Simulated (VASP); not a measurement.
# BiB (F-43m) in VASP: a series of runs, part 2 of 2

VASP 6.6.1.

### 3 G0W0 quasiparticle levels, PBE

POSCAR reads:

```
BiB
1.0
    0.0000000000      2.7448744764      2.7448744764
    2.7448744764      0.0000000000      2.7448744764
    2.7448744764      2.7448744764      0.0000000000
B Bi
1 1
Direct
    0.0000000000      0.0000000000      0.0000000000
    0.2500000000      0.2500000000      0.2500000000
```

INCAR.step1 reads:

```
SYSTEM = BiB
PREC = Accurate ; ENCUT = 500
EDIFF = 1E-8 ; ISMEAR = 0
SIGMA = 0.01 ; LREAL = .FALSE.
LASPH = .TRUE. ; NELM = 60
ALGO = Normal ; LWAVE = .TRUE.
LCHARG = .FALSE. ; GGA = PE
```

INCAR.step2 reads:

```
SYSTEM = BiB
PREC = Accurate ; ENCUT = 500
EDIFF = 1E-8 ; ISMEAR = 0
SIGMA = 0.01 ; LREAL = .FALSE.
LASPH = .TRUE. ; NELM = 1
ALGO = Exact ; LWAVE = .TRUE.
LCHARG = .FALSE. ; GGA = PE
NBANDS = 316 ; LOPTICS = .TRUE.
ISTART = 1
```

INCAR.step3 reads:

```
SYSTEM = BiB
PREC = Accurate ; ENCUT = 500
EDIFF = 1E-8 ; ISMEAR = 0
SIGMA = 0.01 ; LREAL = .FALSE.
LASPH = .TRUE. ; ALGO = EVGW0
LWAVE = .FALSE. ; LCHARG = .FALSE.
GGA = PE ; NELMGW = 1
NBANDS = 316 ; ENCUTGW = 200
NOMEGA = 48 ; PRECFOCK = Fast
ISTART = 1 ; NBANDSGW = 18
```

KPOINTS reads:

```
regular mesh
0
G
  4 4 4
  0 0 0
```

Potentials or basis: VASP PAW PBE potentials, release 64 (B_GW, Bi_d_GW).

Run with:

```
cat potpaw_PBE.64/B_GW/POTCAR potpaw_PBE.64/Bi_d_GW/POTCAR > POTCAR
cp INCAR.step1 INCAR
mpirun -np 1 vasp_std > vasp.out
cp INCAR.step2 INCAR
mpirun -np 1 vasp_std > vasp.out
cp INCAR.step3 INCAR
mpirun -np 1 vasp_std > vasp.out
```

OUTCAR:

```text
SYSTEM = BiB
   PREC = Accurate
   ENCUT = 500
   EDIFF = 1E-8
   ISMEAR = 0
   LREAL = .FALSE.
   LASPH = .TRUE.
   GGA = PE
   NELMGW = 1
   ENCUTGW = 200
   PRECFOCK = Fast
   ISTART = 1

 ion  position               nearest neighbor table
   1  0.000  0.000  0.000-   2 2.38   2 2.38   2 2.38   2 2.38
   2  0.250  0.250  0.250-   1 2.38   1 2.38   1 2.38   1 2.38

  LATTYP: Found a face centered cubic cell.
 ALAT       =     5.4897489528

  Lattice vectors:

 A1 = (   0.0000000000,   2.7448744764,   2.7448744764)
 A2 = (   2.7448744764,   0.0000000000,   2.7448744764)
 A3 = (   2.7448744764,   2.7448744764,   0.0000000000)

Analysis of symmetry for initial positions (statically):
=====================================================================
 Subroutine PRICEL returns:
 Original cell was already a primitive cell.

 Routine SETGRP: Setting up the symmetry group for a
 face centered cubic supercell.

 Subroutine GETGRP returns: Found 24 space group operations
 (whereof 24 operations were pure point group operations)
 out of a pool of 48 trial point group operations.

The static configuration has the point symmetry T_d .

Analysis of symmetry for dynamics (positions and initial velocities):
=====================================================================
 Subroutine PRICEL returns:
 Original cell was already a primitive cell.

 Routine SETGRP: Setting up the symmetry group for a
 face centered cubic supercell.

 Subroutine GETGRP returns: Found 24 space group operations
 (whereof 24 operations were pure point group operations)
 out of a pool of 48 trial point group operations.

The dynamic configuration has the point symmetry T_d .

 Subroutine INISYM returns: Found 24 space group operations
 (whereof 24 operations are pure point group operations),
 and found     1 'primitive' translations

----------------------------------------------------------------------------------------

                                     Primitive cell

  volume of cell :      41.3616

  direct lattice vectors                    reciprocal lattice vectors
     0.000000000  2.744874476  2.744874476    -0.182157692  0.182157692  0.182157692
     2.744874476  0.000000000  2.744874476     0.182157692 -0.182157692  0.182157692
     2.744874476  2.744874476  0.000000000     0.182157692  0.182157692 -0.182157692

  length of vectors
     3.881838712  3.881838712  3.881838712     0.315506378  0.315506378  0.315506378

  position of ions in fractional coordinates (direct lattice)
     0.000000000  0.000000000  0.000000000
     0.250000000  0.250000000  0.250000000

  ion indices of the primitive-cell ions
   primitive index   ion index
                 1           1
                 2           2

----------------------------------------------------------------------------------------

 KPOINTS: regular mesh

Automatic generation of k-mesh.
 Grid dimensions read from file:
 generate k-points for:    4    4    4

 Generating k-lattice:

  Cartesian coordinates                     Fractional coordinates (reciprocal lattice)
    -0.045539423  0.045539423  0.045539423     0.250000000  0.000000000  0.000000000
     0.045539423 -0.045539423  0.045539423     0.000000000  0.250000000  0.000000000
     0.045539423  0.045539423 -0.045539423     0.000000000  0.000000000  0.250000000

  Length of vectors
     0.078876594  0.078876594  0.078876594

  Shift w.r.t. Gamma in fractional coordinates (k-lattice)
     0.000000000  0.000000000  0.000000000

 Subroutine IBZKPT returns following result:
 ===========================================

 Found      8 irreducible k-points:

 Following reciprocal coordinates:
            Coordinates               Weight
  0.000000  0.000000  0.000000      1.000000
  0.250000  0.000000  0.000000      8.000000
  0.500000  0.000000  0.000000      4.000000
  0.250000  0.250000  0.000000      6.000000
  0.500000  0.250000  0.000000     24.000000
 -0.250000  0.250000  0.000000     12.000000
  0.500000  0.500000  0.000000      3.000000
 -0.250000  0.500000  0.250000      6.000000
   k-points           NKPTS =      8   k-points in BZ     NKDIM =     64   number of bands    NBANDS=    316
   number of dos      NEDOS =    301   number of ions     NIONS =      2
   total plane-waves  NPLWV =  21952
   dimension x,y,z NGX =    28 NGY =   28 NGZ =   28
   dimension x,y,z NGXF=    56 NGYF=   56 NGZF=   56
   ions per type =               1   1
   NGX,Y,Z   is equivalent  to a cutoff of  11.99, 11.99, 11.99 a.u.
   NGXF,Y,Z  is equivalent  to a cutoff of  23.98, 23.98, 23.98 a.u.
 SYSTEM =  BiB
   PREC   = accura    normal or accurate (medium, high low for compatibility)
   ISTART =      1    job   : 0-new  1-cont  2-samecut
   ICHARG =      0    charge: 1-file 2-atom 10-const
   ISPIN  =      1    spin polarized calculation?
   LNONCOLLINEAR =      F non collinear calculations
   LSORBIT =      F    spin-orbit coupling
   LASPH  =      T    aspherical Exc in radial PAW
   ENCUT  =  500.0 eV  36.75 Ry    6.06 a.u.   7.08  7.08  7.08*2*pi/ulx,y,z
   NELM   =     60;   NELMIN=  2; NELMDL=  0     # of ELM steps
   EDIFF  = 0.1E-07   stopping-criterion for ELM
   LREAL  =      F    real-space projection
   EDIFFG = 0.1E-06   stopping-criterion for IOM
   NSW    =      0    number of steps for IOM
   IBRION =     -1    ionic relax: 0-MD 1-quasi-New 2-CG
   NFREE  =      0    steps in history (QN), initial steepest desc. (CG)
   ISIF   =      0    stress and relaxation
   ISYM   =      3    0-nonsym 1-usesym 2-fastsym
   POTIM  = 0.5000    time-step for ionic-motion
   TEBEG  =    0.0;   TEEND  =   0.0 temperature during run
   PSTRESS=    0.0 pullay stress
   NELECT =      20.0000    total number of electrons
   NUPDOWN=      -1.0000    fix difference up-down
   EMIN   =  10.00;   EMAX   =-10.00  energy-range for DOS
   EFERMI =   0.00;   METHOD = LEGACY
   ISMEAR =     0;   SIGMA  =   0.01  broadening in eV -4-tet -1-fermi 0-gaus
   EFERMI_NEDOS =   21; number of points for ismear=-14 and -15
   IALGO  =     38    algorithm
   IMIX   =      4    mixing-type and parameters
     AMIX     =   0.40;   BMIX     =  1.00
     AMIX_MAG =   1.60;   BMIX_MAG =  1.00
  volume/ion in A,a.u.               =      20.68       139.56
  Fermi-wavevector in a.u.,A,eV,Ry     =   1.284948  2.428200 22.464474  1.651092
  Thomas-Fermi vector in A             =   2.417112
   LORBIT       =      0    0 simple, 1 ext, 2 COOP (PROOUT), +10 PAW based schemes
   GGA     = PE    functional components
   LHFCALC =     T    Hartree Fock is set to
   PRECFOCK=fast      Normal, Fast or Accurate (Low or Medium for compatibility)
   ENCUT4O =  -1.0   cutoff for four orbital integrals eV
   NKREDX  =     1    reduce k-point grid by
   NKREDY  =     1    reduce k-point grid by
   NKREDZ  =     1    reduce k-point grid by
   AEXX    =    1.0000 exact exchange contribution
   HFSCREEN=    0.0000 screening length (either q_TF or 0.3 A-1)
   HFSCREENC=   0.0000 screening length for correlation (either q_TF or 0.3 A-1)
   ENCUTFOCK=  -1.0 apply spherical cutoff to Coloumb kernel
   IVDW    =     0    specifies the selected vdW correction
   LEPSILON=     F    determine dielectric tensor
   LRPA    =     F    only Hartree local field effects (RPA)
   LRPAFORCE           =     F    calculate RPA forces
   ENCUTGW             = 200.0    cutoff for response function in eV
   ENCUTGWSOFT         = 160.0    soft cutoff for Coulomb kernel in GW response function in eV
   ENCUTLF             =  -1.0    cutoff for local field effects
   NELMGW              =     1    number of iterations in solving QP/BSE equation
   NELMHF              =     1    number of iterations in the inner HF iteration
   NKREDLFX            =     1    NKREDLFY  =   1   NKREDLFZ  =   1
 non-spin polarized calculation
 Gauss-broadening in eV      SIGMA  =   0.01
  energy-cutoff  :      500.00
  volume of cell :       41.36
 maximum number of plane-waves:      1067
  NGX = 16; NGY = 16; NGZ = 16
   NGX = 15   NGY = 15   NGZ = 15
 maximum number of plane-waves:       283

 QP shifts <psi_nk| G(iteration)W_0 |psi_nk>: iteration 1
 for sc-GW calculations column KS-energies equals QP-energies in previous step
 and V_xc(KS)=  KS-energies - (<T + V_ion + V_H > + <T+V_H+V_ion>^1  + <V_x>^1)

 k-point   1 :       0.0000    0.0000    0.0000
  band No.  KS-energies  QP-energies   sigma(KS)   V_xc(KS)     V^pw_x(r,r')   Z            occupation Imag(sigma)

      1    -149.2728    -162.5680     -30.0378     -13.1191     -38.0368       0.7858       2.0000       1.7621
      2     -18.8074     -21.9571     -22.0779     -18.1525     -27.0291       0.8024       2.0000       1.2266
      3     -18.8074     -21.9571     -22.0779     -18.1525     -27.0291       0.8024       2.0000       1.2266
      4     -18.8074     -21.9571     -22.0779     -18.1525     -27.0291       0.8024       2.0000       1.2266
      5     -18.7250     -21.8474     -22.0848     -18.1868     -26.9831       0.8010       2.0000       1.1659
      6     -18.7250     -21.8474     -22.0848     -18.1868     -26.9831       0.8010       2.0000       1.1659
[... 10 lines left out ...]
     17      14.8849      15.4005      -7.7965      -8.4041      -2.7521       0.8486       0.0000      -1.0869
     18      14.8849      15.4005      -7.7965      -8.4041      -2.7521       0.8486       0.0000      -1.0869
[... 136 lines left out ...]
      1    -149.2726    -162.6237     -30.0375     -13.1186     -38.0362       0.7891       2.0000       1.7618
      2     -18.8019     -21.9498     -22.0747     -18.1563     -27.0424       0.8034       2.0000       1.2416
      3     -18.7691     -21.9184     -22.1034     -18.1835     -27.0373       0.8034       2.0000       1.2044
      4     -18.7462     -21.8730     -22.0596     -18.1586     -26.9683       0.8015       2.0000       1.1833
      5     -18.7204     -21.8742     -22.1514     -18.2336     -27.0717       0.8050       2.0000       1.1909
      6     -18.7101     -21.8397     -22.0956     -18.1974     -26.9914       0.8028       2.0000       1.1671
[... 10 lines left out ...]
     17      17.4405      18.3624     -10.3750     -11.4521      -4.8232       0.8559       0.0000      -1.4032
     18      17.8808      18.8491      -9.7212     -10.8614      -4.1851       0.8493       0.0000      -1.3219
```

Wall time 14 min (1 thread of Intel Xeon 8259CL, shared host); peak memory 0.66 GiB.

Results:

```yaml
Band_gap_on_the_k_mesh_mean-field_level: 0.28 eV, direct
Quasiparticle_gap: 1.13 eV
Least_direct_quasiparticle_gap: 1.13 eV
```

Mean-field levels at points of the mesh, in eV from the valence-band top:
```
           k point  band 8  band 9  band 10  band 11  band 12  band 13
(0.00, 0.00, 0.00)    0.00    0.00     0.00     0.28     2.78     2.78
(0.50, 0.00, 0.00)   -7.70   -1.61    -1.61     0.40     4.15     4.15
(0.50, 0.50, 0.00)   -7.83   -3.47    -3.47     0.87     0.96     8.38
```

Caveat: the k points lie up to 0.50 Å⁻¹ apart; screening cutoff and mesh are small and nothing is extrapolated, so the quasiparticle values aren't converged; spin-orbit coupling is left out, which moves the levels of the heavy elements. A k mesh can miss the band edges.

A second look at the settings:

The output of one of the VASP runs behind these results (BiB, GW on PBE, 4×4×4 mesh) holds a warning:

```
Automatic setting of frequency mesh for GW failed. Frequency mesh
properly not suitable for determining QP energies. Consider
increasing number of kpoints.
```

The frequency grid, with NOMEGA = 48 and OMEGAMAX left to VASP, is too coarse for a Kohn–Sham gap of 0.28 eV. The warning speaks of k-points, but it appears when OMEGAMAX/NOMEGA is more than about half the Kohn–Sham gap, and a denser frequency grid ends it on the same k mesh.

The run was repeated with these lines in the INCAR, all else as before:

```
NOMEGA = 240
OMEGAMAX = 30
```

The warning no longer appears. A third run, with NOMEGA = 368, tests whether that is enough.

|  | first run | second run | third run |
| --- | --- | --- | --- |
| quasiparticle gap (eV) | 1.13 | 0.67 | 0.68 |

The coarse grid made the gap 0.46 eV wider than the second run's. Refining further moves it by only 0.01 eV, so about 0.68 eV is the value to keep from these settings. The k mesh, the bands and the response cutoff are unchanged, so this says nothing about their convergence.

All runs used VASP 6.6.1, the later ones in a build with local bug fixes that don't change this comparison. The second took 17 min on one core of an Intel Xeon Platinum 8375C, on a shared host.
